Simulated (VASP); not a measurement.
# Al2O3 (Corundum): structure and properties in VASP, part 3 of 3

Aim: relax Al2O3 (Corundum) with LDA, compute its properties on that cell and hold them against experiment. The start is a cell from a database of measured crystal structures.

VASP 6.6.1, plane waves and PAW; the level of theory is named at each step.

So far. Step 10 (Independent-particle dielectric function (LDA)): Its static limit, 3.32, stands beside 3.22 from the response with local fields; local fields, the finite band count and the meshes make the difference. The mean of ε2 over directions passes 5 % of its top at 6.62 eV, against a least direct gap of 6.40 eV on this mesh, so absorption sets in close to the direct gap. Step 11 (Core-level energies (LDA)): Atoms of one element give levels within 0.1 eV of each other.

### 12. Band structure (TB-mBJ)

This step: TB-mBJ; plane waves and PAW (Al, O) (VASP 6.6.1).

The mesh alone shows little of the dispersion and can miss band extrema, so KPOINTS_OPT adds a path through the symmetry points after the self-consistent cycle. TB-mBJ is a local potential fitted to gaps: it costs far less than a hybrid but gives no energy.

INCAR

```
SYSTEM = Al2O3
PREC = Accurate
ENCUT = 520
EDIFF = 1E-06
NELM = 150
ISMEAR = 0
SIGMA = 0.05
LREAL = .FALSE.
ALGO = Normal
METAGGA = MBJ
LASPH = .TRUE.
NBANDS = 48
LORBIT = 11
LWAVE = .FALSE.
LCHARG = .FALSE.
KPAR = 8
```

POSCAR

```
Al2O3
1.0
    2.3670620062      1.3666238864      4.3008486415
   -2.3670620062      1.3666238864      4.3008486415
    0.0000000000     -2.7332477729      4.3008486415
Al O
4 6
Direct
    0.3519681835      0.3519681835      0.3519681835
    0.1480318165      0.1480318165      0.1480318165
    0.6480318165      0.6480318165      0.6480318165
    0.8519681835      0.8519681835      0.8519681835
    0.5557658886      0.9442341114      0.2500000000
    0.2500000000      0.5557658886      0.9442341114
    0.9442341114      0.2500000000      0.5557658886
    0.4442341114      0.0557658886      0.7500000000
    0.7500000000      0.4442341114      0.0557658886
    0.0557658886      0.7500000000      0.4442341114
```

KPOINTS

```
Automatic mesh
0
Gamma
6 6 6
0 0 0
```

KPOINTS_OPT

```
Line mode
12
Line-mode
Reciprocal
  0.00000000   0.00000000   0.00000000 GAMMA
  0.50000000   0.00000000   0.00000000 L

  0.50000000   0.00000000   0.00000000 L
  0.50000000   0.23397959  -0.23397959 B1

  0.76602041   0.50000000   0.23397959 B
  0.50000000   0.50000000   0.50000000 Z

  0.50000000   0.50000000   0.50000000 Z
  0.00000000   0.00000000   0.00000000 GAMMA

  0.00000000   0.00000000   0.00000000 GAMMA
  0.36698979   0.00000000  -0.36698979 X

  0.63301021   0.36698979   0.00000000 Q
  0.50000000   0.50000000   0.00000000 F

  0.50000000   0.50000000   0.00000000 F
  0.63301021   0.63301021   0.23397959 P1

  0.63301021   0.63301021   0.23397959 P1
  0.50000000   0.50000000   0.50000000 Z

  0.50000000   0.00000000   0.00000000 L
  0.76602041   0.36698979   0.36698979 P
```

The projector-augmented-wave data sets are Al and O (LDA family, release 64).

Run with:

```bash
$ mpirun -np 8 vasp_std
```

Run time: 70 s. Hardware: 8 MPI ranks of Intel Xeon 6975P-C (Granite Rapids), shared host; peak memory 3.3 GiB.

This functional is a potential without an energy, so its energies, forces and stress mean nothing and are not read. The PAW data sets were made with LDA, a small mismatch for this functional.

This step gave:

- SCF cycles: 50
- bands: 48
- Fermi energy: 7.093 eV
- least gap on mesh and path: 8.171 eV
- least direct gap on mesh and path: 8.171 eV

The electronic bands at the labelled points (eV, zero at the valence-band top; v1 is the highest filled band, c1 the lowest empty one):

```
          point     v4     v3     v2     v1     c1     c2     c3     c4
              Γ  -0.46  -0.07  -0.07   0.00   8.17  11.25  12.88  13.68
0.45 of the way  -0.70  -0.38  -0.13  -0.08   9.21  12.12  12.23  13.17
              L  -0.83  -0.83  -0.24  -0.24  11.52  11.52  11.79  11.79
0.55 of the way  -0.77  -0.77  -0.28  -0.28  11.45  11.45  12.05  12.05
             B1  -0.78  -0.78  -0.46  -0.46  11.83  11.83  12.29  12.29
      jump to B  -0.78  -0.78  -0.46  -0.46  11.83  11.83  12.29  12.29
0.45 of the way  -0.81  -0.81  -0.53  -0.53  11.54  11.54  12.95  12.95
              Z  -0.37  -0.37  -0.37  -0.37  10.72  10.72  13.44  13.44
0.45 of the way  -0.48  -0.48  -0.15  -0.15   9.30  11.29  12.82  14.11
              Γ  -0.46  -0.07  -0.07   0.00   8.17  11.25  12.88  13.68
0.55 of the way  -0.82  -0.49  -0.18  -0.09  10.05  11.79  12.36  12.71
              X  -0.83  -0.77  -0.51  -0.25  11.58  11.69  11.92  12.53
      jump to Q  -0.83  -0.77  -0.51  -0.25  11.58  11.69  11.92  12.53
0.55 of the way  -0.85  -0.79  -0.69  -0.23  11.69  11.96  12.12  12.40
              F  -0.94  -0.83  -0.69  -0.23  11.76  12.02  12.07  12.54
0.45 of the way  -0.94  -0.79  -0.70  -0.27  11.82  12.09  12.13  12.42
             P1  -0.95  -0.78  -0.67  -0.42  11.87  12.19  12.37  12.46
0.55 of the way  -0.68  -0.62  -0.47  -0.46  11.19  11.20  13.06  13.51
              Z  -0.37  -0.37  -0.37  -0.37  10.72  10.72  13.44  13.44
      jump to L  -0.83  -0.83  -0.24  -0.24  11.52  11.52  11.79  11.79
0.55 of the way  -0.98  -0.73  -0.42  -0.35  11.48  11.69  11.94  12.40
              P  -0.95  -0.78  -0.67  -0.42  11.87  12.19  12.37  12.46
```

Of the projections kept (Al, O), the largest for each band there; the rest of the weight can lie on other orbitals:

```
point      v4      v3      v2      v1       c1       c2       c3       c4
    Γ  O 0.99  O 0.98  O 0.98  O 0.97   O 0.58  Al 0.63  Al 0.73  Al 0.64
    L  O 0.97  O 0.97  O 0.98  O 0.98   O 0.64   O 0.64  Al 0.66  Al 0.66
   B1  O 0.98  O 0.98  O 0.97  O 0.97  Al 0.52  Al 0.52   O 0.56   O 0.56
    B  O 0.98  O 0.98  O 0.97  O 0.97  Al 0.52  Al 0.52   O 0.56   O 0.56
    Z  O 0.98  O 0.98  O 0.98  O 0.98   O 0.60   O 0.60  Al 0.85  Al 0.85
    Γ  O 0.99  O 0.98  O 0.98  O 0.97   O 0.58  Al 0.63  Al 0.73  Al 0.64
```

The gap moves by +1.77 eV against LDA.

### 13. Bands along the symmetry lines (LDA), changed input

This step: LDA; plane waves and PAW (Al, O) (VASP 6.6.1).

The mesh alone shows little of the dispersion and can miss band extrema, so KPOINTS_OPT adds a path through the symmetry points after the self-consistent cycle. Some settings are moved from the usual, to see what they do.

INCAR

```
SYSTEM = Al2O3
PREC = Accurate
ENCUT = 520
EDIFF = 1E-06
NELM = 100
ISMEAR = 0
SIGMA = 0.05
LREAL = .FALSE.
ALGO = Normal
GGA = CA
NBANDS = 48
LORBIT = 11
LWAVE = .FALSE.
LCHARG = .FALSE.
KPAR = 8
ISYM = 1
```

POSCAR is that of step 12.

KPOINTS is that of step 12.

KPOINTS_OPT is that of step 12.

Run with:

```bash
$ mpirun -np 8 vasp_std
```

Run time: 28 s. Hardware: 8 MPI ranks; peak memory 2.6 GiB.

This step gave:

```yaml
scf_cycles: 12
fermi_energy: 6.275 eV
pressure: 0.07248 GPa
least_gap_on_mesh_and_path: 6.404 eV
least_direct_gap_on_mesh_and_path: 6.404 eV
```

The electronic bands at the labelled points (eV, zero at the valence-band top; v1 is the highest filled band, c1 the lowest empty one):

```
          point     v4     v3     v2     v1    c1    c2     c3     c4
              Γ  -0.52  -0.04  -0.04   0.00  6.40  9.07  10.76  11.52
0.45 of the way  -0.78  -0.43  -0.13  -0.10  7.45  9.93  10.14  10.77
              L  -0.94  -0.94  -0.28  -0.28  9.45  9.45   9.72   9.72
0.55 of the way  -0.87  -0.87  -0.33  -0.33  9.39  9.39   9.89   9.89
             B1  -0.88  -0.88  -0.52  -0.52  9.70  9.70  10.12  10.12
      jump to B  -0.88  -0.88  -0.52  -0.52  9.70  9.70  10.12  10.12
0.45 of the way  -0.94  -0.94  -0.58  -0.58  9.53  9.53  10.68  10.68
              Z  -0.39  -0.39  -0.39  -0.39  8.73  8.73  10.99  10.99
0.45 of the way  -0.53  -0.53  -0.13  -0.13  7.48  9.16  10.54  11.49
              Γ  -0.52  -0.04  -0.04   0.00  6.40  9.07  10.76  11.52
0.55 of the way  -0.89  -0.56  -0.22  -0.10  8.24  9.69  10.17  10.46
              X  -0.92  -0.89  -0.59  -0.29  9.52  9.57   9.70  10.08
      jump to Q  -0.92  -0.89  -0.59  -0.29  9.52  9.57   9.70  10.08
0.55 of the way  -0.98  -0.90  -0.77  -0.27  9.51  9.79   9.82  10.25
              F  -1.05  -0.94  -0.77  -0.26  9.44  9.82   9.94  10.45
0.45 of the way  -1.06  -0.90  -0.79  -0.31  9.53  9.82  10.01  10.36
             P1  -1.06  -0.89  -0.77  -0.48  9.71  9.78  10.21  10.45
0.55 of the way  -0.76  -0.70  -0.51  -0.50  9.20  9.21  10.72  11.09
              Z  -0.39  -0.39  -0.39  -0.39  8.73  8.73  10.99  10.99
      jump to L  -0.94  -0.94  -0.28  -0.28  9.45  9.45   9.72   9.72
0.55 of the way  -1.10  -0.84  -0.50  -0.40  9.27  9.56   9.99  10.22
              P  -1.06  -0.89  -0.77  -0.48  9.71  9.78  10.21  10.45
```

Of the projections kept (Al, O), the largest for each band there; the rest of the weight can lie on other orbitals:

```
point      v4      v3      v2      v1       c1       c2       c3       c4
    Γ  O 0.98  O 0.97  O 0.97  O 0.96   O 0.59  Al 0.61  Al 0.73  Al 0.60
    L  O 0.96  O 0.96  O 0.98  O 0.98   O 0.59   O 0.59  Al 0.54  Al 0.54
   B1  O 0.97  O 0.97  O 0.97  O 0.97  Al 0.50  Al 0.50   O 0.56   O 0.56
    B  O 0.97  O 0.97  O 0.97  O 0.97  Al 0.50  Al 0.50   O 0.56   O 0.56
    Z  O 0.98  O 0.98  O 0.98  O 0.98   O 0.61   O 0.61  Al 0.84  Al 0.84
    Γ  O 0.98  O 0.97  O 0.97  O 0.96   O 0.59  Al 0.61  Al 0.73  Al 0.60
```

Against the sound run “Bands along the symmetry lines (LDA)”, the energy at zero smearing moves by +0.0 meV an atom, the pressure by -0.00 GPa and the gap by +0.00 eV.

### 14. Results

```
relaxed volume                                               : 8.348 Å³/atom
relaxed conventional cell a, b, c                            : 4.734, 4.734, 12.903 Å; angles 90.0, 90.0, 120.0°
space group after relaxing, within 0.02 Å                    : R-3c (No. 167)
band gap                                                     : 6.40 eV, direct
gap among the points of the DOS mesh alone, an upper bound   : 6.40 eV
highest zone-centre mode                                     : 755 cm⁻¹
bulk modulus (Hill)                                          : 257 GPa
shear modulus (Hill)                                         : 164 GPa
Debye temperature from the elastic constants                 : 1033 K
static dielectric constant from modes and Born charges, mean : 9.73
electronic dielectric constant, mean                         : 3.22
strongest peak of ε2, mean over directions                   : 11.3 eV
ε1 at zero frequency, no local fields, mean                  : 3.32
shallowest level of the frozen cores                         : Al1 2p, 61.6 eV deep
band gap (TB-mBJ)                                            : 8.17 eV, direct
```

With LDA, Al2O3 (Corundum) relaxes to 8.348 Å³/atom in space group R-3c (held by the symmetry of the run) and has a direct gap of 6.40 eV. Against the listed cell the volume lies -1.8 % (a -0.6 %, c -0.7 %). Dielectric tensor and Born charges (LDA): The principal values of the electronic dielectric tensor with local fields are 3.19, 3.23 and 3.23. Dielectric tensor and Born charges (LDA): Mean Born effective charge: Al1 2.93, O5 -1.96 e. Band structure (TB-mBJ): On this path the gap is direct, 8.17 eV, with the valence top at Γ and the conduction bottom at Γ. Bands along the symmetry lines (LDA), changed input: On this path the gap is direct, 6.40 eV, with the valence top at Γ and the conduction bottom at Γ. The other levels ran on the cell relaxed with LDA, and without spin-orbit coupling unless named. Semilocal functionals usually underestimate gaps. Modes at Γ alone can't show that the crystal is stable at other wave vectors, and the LO-TO splitting is not included. No search among competing phases was made, and a listed structure need not be the one stable at ambient conditions. All values are for a static lattice at zero temperature.

Calculation against experiment:

```
                                   quantity  measured              LDA           TB-mBJ
                     lattice constant a (Å)    4.7594   4.734 (-0.5 %)                -
                     lattice constant c (Å)   12.9921  12.903 (-0.7 %)                -
                  band gap (least gap) (eV)       8.7  6.40 (-2.30 eV)  8.17 (-0.53 eV)
                     Raman mode, A1g (cm⁻¹)     416.7     420 (+0.9 %)                -
infrared mode, Eu(1) TO, planar mode (cm⁻¹)       385     390 (+1.4 %)                -
infrared mode, Eu(2) TO, planar mode (cm⁻¹)       440     441 (+0.2 %)                -
infrared mode, Eu(3) TO, planar mode (cm⁻¹)       570     580 (+1.8 %)                -
infrared mode, Eu(4) TO, planar mode (cm⁻¹)       633     635 (+0.3 %)                -
```

Measured values from pmc:8509643 (2021), pmc:5906618 (2018), pmc:9693301 (2022) and arxiv:1905.08660 (2019).

Verdict: Measured modes were matched to the nearest mode of that symmetry; at LDA, 5 of them have a partner, and the computed frequencies miss them by 0.9 % on average (mean signed +0.9 %), which is good agreement. 2 further measured lines are left out: they lack a usable label, or no computed mode of their label or degeneracy could be paired (by label, or within 15 % without labels). The lattice constant a is off by -0.5 %: good agreement. The lattice constant c is off by -0.7 %: good agreement. For the band gap, of the levels listed nearest comes TB-mBJ (-0.53 eV, good agreement) and farthest LDA (-2.30 eV, a clear miss). An optical gap can lie under the band gap by the exciton's binding. Zero-point and thermal motion shift the measured gap. The grades are ours: good and fair within 0.7 and 1.5 % for the lattice constant a, 0.8 and 2 % for the lattice constant c, 3 and 7 % for the Raman mode and 3 and 7 % for the infrared mode. Zero-point motion and thermal expansion are not in the computed lattice constants, Raman mode and infrared mode.

[Lines on the potential files, build, host, timing and source positions are cut from VASP's logs without a mark.]

[Logs are printed without paths, hosts, clocks, repeated set-up lines and the standing remarks that a program may print on its own settings, such as how far it seeks lower states.]

[Hosts, paths, dates, database ids (printed as entryN), source tags and the programs' standing remarks are cut or masked in the printed files.]

[A measured line is paired with the nearest computed mode of its activity, which favours agreement.]
